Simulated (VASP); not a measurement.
# Ti in VASP: a series of runs

Ti is run at these levels: r2SCAN; tasks: single point.

Program: VASP 6.6.1. These are calculated values, not measurements. Logs are shortened: lines on timing, memory, paths and dates and some standing lists are left out, and cuts for length are marked.

## (1) The cell of the first run

The cell holds a slab with vacuum, 3 atoms: a = 2.871 Å, b = 2.871 Å, c = 10.688 Å, α = 90.00°, β = 90.00°, γ = 60.00°.

## (2) Single point, r2SCAN

POSCAR reads:

```
Ti
1.0
    2.8708540000      0.0000000000      0.0000000000
    1.4354270000      2.4862324946      0.0000000000
    0.0000000000      0.0000000000     10.6880849507
Ti
3
Direct
    0.0000000000      0.0000000000      0.2806863918
    0.6666666667      0.6666666667      0.5000000000
    0.3333333333      0.3333333333      0.7193136082
```

INCAR.step1 reads:

```
PREC     = Accurate       # precision mode
ENCUT    = 440            # plane-wave cutoff, eV
ISMEAR   = -1             # smearing method
SIGMA    = 0.2            # smearing width, eV
LREAL    = F              # projectors in reciprocal space
LASPH    = T              # aspherical terms in the spheres
NELM     = 120            # most SCF steps
LDIPOL   = T            
IDIPOL   = 3            
DIPOL    = 0.5 0.5 0.500
NBANDS   = 25             # bands
GGA      = PE             # functional
ALGO     = Normal         # electronic algorithm
EDIFF    = 1E-5           # SCF threshold, eV
LWAVE    = T              # write WAVECAR
LCHARG   = F              # write CHGCAR
GGA_COMPAT= F            
NELMDL   = -8
```

INCAR.step2 reads:

```
PREC     = Accurate       # precision mode
ENCUT    = 440            # plane-wave cutoff, eV
EDIFF    = 1E-6           # SCF threshold, eV
ISMEAR   = -1             # smearing method
SIGMA    = 0.2            # smearing width, eV
LREAL    = F              # projectors in reciprocal space
LASPH    = T              # aspherical terms in the spheres
NELM     = 120            # most SCF steps
ALGO     = Normal         # electronic algorithm
ISIF     = 2              # what is computed and relaxed
LWAVE    = F              # write WAVECAR
LCHARG   = F              # write CHGCAR
LDIPOL   = T            
IDIPOL   = 3            
DIPOL    = 0.5 0.5 0.500
METAGGA  = R2SCAN         # meta-GGA
LMIXTAU  = T            
NBANDS   = 25             # bands
ISTART   = 1            
GGA_COMPAT= F
```

KPOINTS reads:

```
regular mesh
0
Gamma
  7 7 1
```

Potentials or basis: VASP PAW PBE potentials, release 64 (Ti_sv).

Command:

```
$ cat potpaw_PBE.64/Ti_sv/POTCAR > POTCAR
$ cp INCAR.step1 INCAR
$ mpirun -np 1 vasp_std > vasp.out
$ cp INCAR.step2 INCAR
$ mpirun -np 1 vasp_std > vasp.out
```

OUTCAR:

```text
PREC = Accurate
   ENCUT = 440
   EDIFF = 1E-6
   ISMEAR = -1
   LREAL = F
   LASPH = T
   NELM = 120
   ISIF = 2
   METAGGA = R2SCAN
   ISTART = 1

 ion  position               nearest neighbor table
   1  0.000  0.000  0.281-   2 2.87   2 2.87   2 2.87
   2  0.667  0.667  0.500-   3 2.87   1 2.87   3 2.87   1 2.87   1 2.87   3 2.87
   3  0.333  0.333  0.719-   2 2.87   2 2.87   2 2.87

  LATTYP: Found a hexagonal cell.
 ALAT       =     2.8708540000
 C/A-ratio  =     3.7229636027

  Lattice vectors:

 A1 = (  -1.4354270000,  -2.4862324946,   0.0000000000)
 A2 = (   2.8708540000,   0.0000000000,   0.0000000000)
 A3 = (   0.0000000000,   0.0000000000,  10.6880849507)

Analysis of symmetry for initial positions (statically):
=====================================================================
 Subroutine PRICEL returns:
 Original cell was already a primitive cell.

 Routine SETGRP: Setting up the symmetry group for a
 hexagonal supercell.

 Subroutine GETGRP returns: Found 12 space group operations
 (whereof  6 operations were pure point group operations)
 out of a pool of 24 trial point group operations.

The static configuration has the point symmetry C_3v.
 The point group associated with its full space group is D_3d.

Analysis of symmetry for dynamics (positions and initial velocities):
=====================================================================
 Subroutine PRICEL returns:
 Original cell was already a primitive cell.

 Routine SETGRP: Setting up the symmetry group for a
 hexagonal supercell.

 Subroutine GETGRP returns: Found 12 space group operations
 (whereof  6 operations were pure point group operations)
 out of a pool of 24 trial point group operations.

The dynamic configuration has the point symmetry C_3v.
 The point group associated with its full space group is D_3d.

 Subroutine INISYM returns: Found 12 space group operations
 (whereof  6 operations are pure point group operations),
 and found     1 'primitive' translations

----------------------------------------------------------------------------------------

                                     Primitive cell

  volume of cell :      76.2874

  direct lattice vectors                    reciprocal lattice vectors
     2.870854000  0.000000000  0.000000000     0.348328407 -0.201107499  0.000000000
     1.435427000  2.486232495  0.000000000     0.000000000  0.402214999  0.000000000
     0.000000000  0.000000000 10.688084951     0.000000000  0.000000000  0.093562131

  length of vectors
     2.870854000  2.870854000 10.688084951     0.402214999  0.402214999  0.093562131

  position of ions in fractional coordinates (direct lattice)
     0.000000000  0.000000000  0.280686392
     0.666666667  0.666666667  0.500000000
     0.333333333  0.333333333  0.719313608

  ion indices of the primitive-cell ions
   primitive index   ion index
                 1           1
                 2           2
                 3           3

----------------------------------------------------------------------------------------

 KPOINTS: regular mesh

Automatic generation of k-mesh.
 Grid dimensions read from file:
 generate k-points for:    7    7    1

 Generating k-lattice:

  Cartesian coordinates                     Fractional coordinates (reciprocal lattice)
     0.049761201 -0.028729643  0.000000000     0.142857143  0.000000000  0.000000000
     0.000000000  0.057459286  0.000000000     0.000000000  0.142857143  0.000000000
     0.000000000  0.000000000  0.093562131     0.000000000  0.000000000  1.000000000

  Length of vectors
     0.057459286  0.057459286  0.093562131

  Shift w.r.t. Gamma in fractional coordinates (k-lattice)
     0.000000000  0.000000000  0.000000000

 Subroutine IBZKPT returns following result:
 ===========================================

 Found      8 irreducible k-points:

 Following reciprocal coordinates:
            Coordinates               Weight
  0.000000  0.000000  0.000000      1.000000
  0.142857 -0.000000  0.000000      6.000000
  0.285714 -0.000000  0.000000      6.000000
  0.428571  0.000000  0.000000      6.000000
  0.285714  0.142857  0.000000      6.000000
  0.428571  0.142857  0.000000     12.000000
 -0.428571  0.142857  0.000000      6.000000
 -0.428571  0.285714  0.000000      6.000000
   k-points           NKPTS =      8   k-points in BZ     NKDIM =      8   number of bands    NBANDS=     25
   number of dos      NEDOS =    301   number of ions     NIONS =      3
   total plane-waves  NPLWV =  32000
   dimension x,y,z NGX =    20 NGY =   20 NGZ =   80
   dimension x,y,z NGXF=    40 NGYF=   40 NGZF=  160
   ions per type =               3
   NGX,Y,Z   is equivalent  to a cutoff of  11.58, 11.58, 12.44 a.u.
   NGXF,Y,Z  is equivalent  to a cutoff of  23.16, 23.16, 24.89 a.u.
 SYSTEM =  unknown system
   PREC   = accura    normal or accurate (medium, high low for compatibility)
   ISTART =      1    job   : 0-new  1-cont  2-samecut
   ICHARG =      0    charge: 1-file 2-atom 10-const
   ISPIN  =      1    spin polarized calculation?
   LNONCOLLINEAR =      F non collinear calculations
   LSORBIT =      F    spin-orbit coupling
   LASPH  =      T    aspherical Exc in radial PAW
   ENCUT  =  440.0 eV  32.34 Ry    5.69 a.u.   4.91  4.91 18.28*2*pi/ulx,y,z
   NELM   =    120;   NELMIN=  2; NELMDL=  0     # of ELM steps
   EDIFF  = 0.1E-05   stopping-criterion for ELM
   LREAL  =      F    real-space projection
   EDIFFG = 0.1E-04   stopping-criterion for IOM
   NSW    =      0    number of steps for IOM
   IBRION =     -1    ionic relax: 0-MD 1-quasi-New 2-CG
   NFREE  =      0    steps in history (QN), initial steepest desc. (CG)
   ISIF   =      2    stress and relaxation
   ISYM   =      2    0-nonsym 1-usesym 2-fastsym
   POTIM  = 0.5000    time-step for ionic-motion
   TEBEG  =    0.0;   TEEND  =   0.0 temperature during run
   PSTRESS=    0.0 pullay stress
   NELECT =      36.0000    total number of electrons
   NUPDOWN=      -1.0000    fix difference up-down
   EMIN   =  10.00;   EMAX   =-10.00  energy-range for DOS
   EFERMI =   0.00;   METHOD = LEGACY
   ISMEAR =    -1;   SIGMA  =   0.20  broadening in eV -4-tet -1-fermi 0-gaus
   EFERMI_NEDOS =   21; number of points for ismear=-14 and -15
   IALGO  =     38    algorithm
   IMIX   =      4    mixing-type and parameters
     AMIX     =   0.40;   BMIX     =  1.00
     AMIX_MAG =   1.60;   BMIX_MAG =  1.00
  volume/ion in A,a.u.               =      25.43       171.60
  Fermi-wavevector in a.u.,A,eV,Ry     =   1.274554  2.408557 22.102484  1.624487
  Thomas-Fermi vector in A             =   2.407315
   LORBIT       =      0    0 simple, 1 ext, 2 COOP (PROOUT), +10 PAW based schemes
   METAGGA = R2SCAN    functional components
   LHFCALC =     F    Hartree Fock is set to
   AEXX    =    0.0000 exact exchange contribution
   IVDW    =     0    specifies the selected vdW correction
   LEPSILON=     F    determine dielectric tensor
   LRPA    =     F    only Hartree local field effects (RPA)
 non-spin polarized calculation
  energy-cutoff  :      440.00
  volume of cell :       76.29
 maximum number of plane-waves:      1623
   NGX =  9   NGY =  9   NGZ = 37

 number of electron      35.9999996 magnetization

 dipolmoment           0.000000      0.000000      0.000003 electrons x Angstroem

 Free energy of the ion-electron system (eV)
  ---------------------------------------------------
  ext. energy  EPLUGINS =         0.00000000
  ---------------------------------------------------
  free energy    TOTEN  =       -37.15723135 eV

  energy without entropy =      -36.42332623  energy(sigma->0) =      -36.79027879

 E-fermi :   4.4785     XC(G=0):  -9.7355

 val. band max:        4.4028171565   @ k =   0.4286   0.1429   0.0000
 cond. band min:       4.5181605135   @ k =   0.2857   0.1429   0.0000
 fundamental gap:      0.1153433570
 Fermi energy:         4.4784684042

 k-point     1 :       0.0000    0.0000    0.0000
  band No.  band energies     occupation
      1     -54.6892      2.00000
      2     -54.6786      2.00000
      3     -54.4243      2.00000
      4     -30.1190      2.00000
      5     -29.9480      2.00000
      6     -29.5464      2.00000
[... 17 lines left out ...]
     24       5.6380      0.00605
     25       5.6380      0.00605

 k-point     2 :       0.1429   -0.0000    0.0000
  band No.  band energies     occupation
      1     -54.6689      2.00000
      2     -54.6598      2.00000
      3     -54.4075      2.00000
      4     -30.0833      2.00000
      5     -29.9396      2.00000
      6     -29.6768      2.00000
[... 17 lines left out ...]
     24       5.9439      0.00131
     25       6.0475      0.00078

 k-point     3 :       0.2857   -0.0000    0.0000
  band No.  band energies     occupation
      1     -54.6230      2.00000
      2     -54.6180      2.00000
      3     -54.3699      2.00000
      4     -30.0221      2.00000
      5     -29.9512      2.00000
      6     -29.9113      2.00000
[... 17 lines left out ...]
     24       6.6761      0.00003
     25       6.8799      0.00001

 k-point     4 :       0.4286    0.0000    0.0000
  band No.  band energies     occupation
      1     -54.5857      2.00000
      2     -54.5840      2.00000
      3     -54.3395      2.00000
      4     -30.1564      2.00000
      5     -30.1105      2.00000
      6     -30.0228      2.00000
[... 17 lines left out ...]
     24       7.3535      0.00000
     25       7.8768      0.00000

 k-point     5 :       0.2857    0.1429    0.0000
  band No.  band energies     occupation
      1     -54.6358      2.00000
      2     -54.6295      2.00000
      3     -54.3803      2.00000
      4     -30.0281      2.00000
      5     -29.9352      2.00000
      6     -29.8408      2.00000
[... 17 lines left out ...]
     24       6.5014      0.00008
     25       6.6298      0.00004

 k-point     6 :       0.4286    0.1429    0.0000
  band No.  band energies     occupation
      1     -54.5941      2.00000
      2     -54.5915      2.00000
      3     -54.3462      2.00000
      4     -30.0676      2.00000
      5     -30.0183      2.00000
      6     -29.9735      2.00000
[... 17 lines left out ...]
     24       6.7301      0.00003
     25       7.2057      0.00000

 k-point     7 :      -0.4286    0.1429    0.0000
  band No.  band energies     occupation
      1     -54.5755      2.00000
      2     -54.5747      2.00000
      3     -54.3312      2.00000
      4     -30.1452      2.00000
      5     -30.1024      2.00000
      6     -30.0079      2.00000
[... 17 lines left out ...]
     24       7.4919      0.00000
     25       7.5640      0.00000

 k-point     8 :      -0.4286    0.2857    0.0000
  band No.  band energies     occupation
      1     -54.5709      2.00000
      2     -54.5705      2.00000
      3     -54.3274      2.00000
      4     -30.0615      2.00000
      5     -30.0271      2.00000
      6     -29.9512      2.00000
[... 17 lines left out ...]
     24       6.9256      0.00001
     25       7.2613      0.00000

------------------------ aborting loop because EDIFF is reached ----------------------------------------

 vacuum level on the upper side and lower side of the slab       (xc-potential included)        -3.317        -3.317

  FORCE on cell =-STRESS in cart. coord.  units (eV):
  Direction    XX          YY          ZZ          XY          YZ          ZX
  --------------------------------------------------------------------------------------
  -------------------------------------------------------------------------------------
  Total        0.2030368      0.2030368     -1.5002513      0.0000000      0.0000000     -0.0000000
  in kB        4.2641503      4.2641503    -31.5080747      0.0000000      0.0000000     -0.0000000
  external PRESSURE =      -7.6599247 kB  Pullay stress =       0.0000000 kB

 VOLUME and BASIS-vectors are now :
 -----------------------------------------------------------------------------
  energy-cutoff  :      440.00
  volume of cell :       76.29
      direct lattice vectors                 reciprocal lattice vectors
     2.870854000  0.000000000  0.000000000     0.348328407 -0.201107499  0.000000000
     1.435427000  2.486232495  0.000000000     0.000000000  0.402214999  0.000000000
     0.000000000  0.000000000 10.688084951     0.000000000  0.000000000  0.093562131

 POSITION                                       TOTAL-FORCE (eV/Angst)
 -----------------------------------------------------------------------------------
      0.00000      0.00000      3.00000        -0.000000     -0.000000      0.083952
      2.87085      1.65749      5.34404         0.000000      0.000000      0.000000
      1.43543      0.82874      7.68808         0.000000      0.000000     -0.083952
 -----------------------------------------------------------------------------------
    total drift:                               -0.000000     -0.000000      0.000372

  FREE ENERGIE OF THE ION-ELECTRON SYSTEM (eV)
  ---------------------------------------------------
  free  energy   TOTEN  =       -37.1572313469 eV

  energy  without entropy=      -36.4233262255  energy(sigma->0) =      -36.79027879

 vacuum level on the upper side and lower side of the slab         5.840         5.840
```

It took 52 s on 1 thread of Intel Xeon 6975P-C (Granite Rapids), shared host; peak memory 0.17 GiB.

What came out:

| Item | Value |
| --- | --- |
| Free energy | -37.1572 eV |
| Largest force | 0.084 eV/Å |
| Band gap on the k mesh | zero (bands 18 and 19 overlap by 0.72 eV) |

Forces on the atoms (eV/Å):
```
Ti   0.000  0.000  0.084
Ti   0.000  0.000  0.000
Ti   0.000  0.000 -0.084
```

Caveat: the k points lie up to 0.36 Å⁻¹ apart, too coarse for converged energies and pressures of a metal; the PAW data sets were made with another functional, which shifts forces and pressure a little.

[end of part 1 of 2]

The «fundamental gap» in VASP's log is the distance between the sampled levels on either side of the Fermi energy, which even a metal has on a finite mesh.

Refining the calculation:

The output of one of the VASP runs behind these results (Ti, r2SCAN, 7×7×1 mesh) holds a warning:

```
The minimum charge density times volume of the cell along the axis
of the dipole correction is larger 1E-1, which could mean that your
workfunction is not accurate as there is no field free region in
your cell. Please consider either increasing the size of your cell
along the dipole correction (vacuum dimension) or perhaps
increasing the precision of your calculation.
```

The vacuum is too thin. The density hasn't died away where the dipole correction puts its step in the potential, so the correction isn't reliable.

The run was repeated with 8 Å more vacuum around the slab, and nothing else changed.

The warning no longer appears.

|  | first run | second run |
| --- | --- | --- |
| energy per atom, σ → 0 (eV) | -12.2634 | -12.2384 |
| largest force on an atom (eV/Å) | 0.084 | 0.151 |

With the change the energy per atom rises by 0.0250 eV and the largest force rises by 0.067 eV/Å. As far as this setting goes, the second run's values are the better ones. The other settings are as before, and weren't tested. The second run is a new one, and none of those above.

Both runs used VASP 6.6.1, the later one in a build with local bug fixes that don't change this comparison. The second took 105 s on one core of an Intel Xeon 6975P-C, on a shared host.
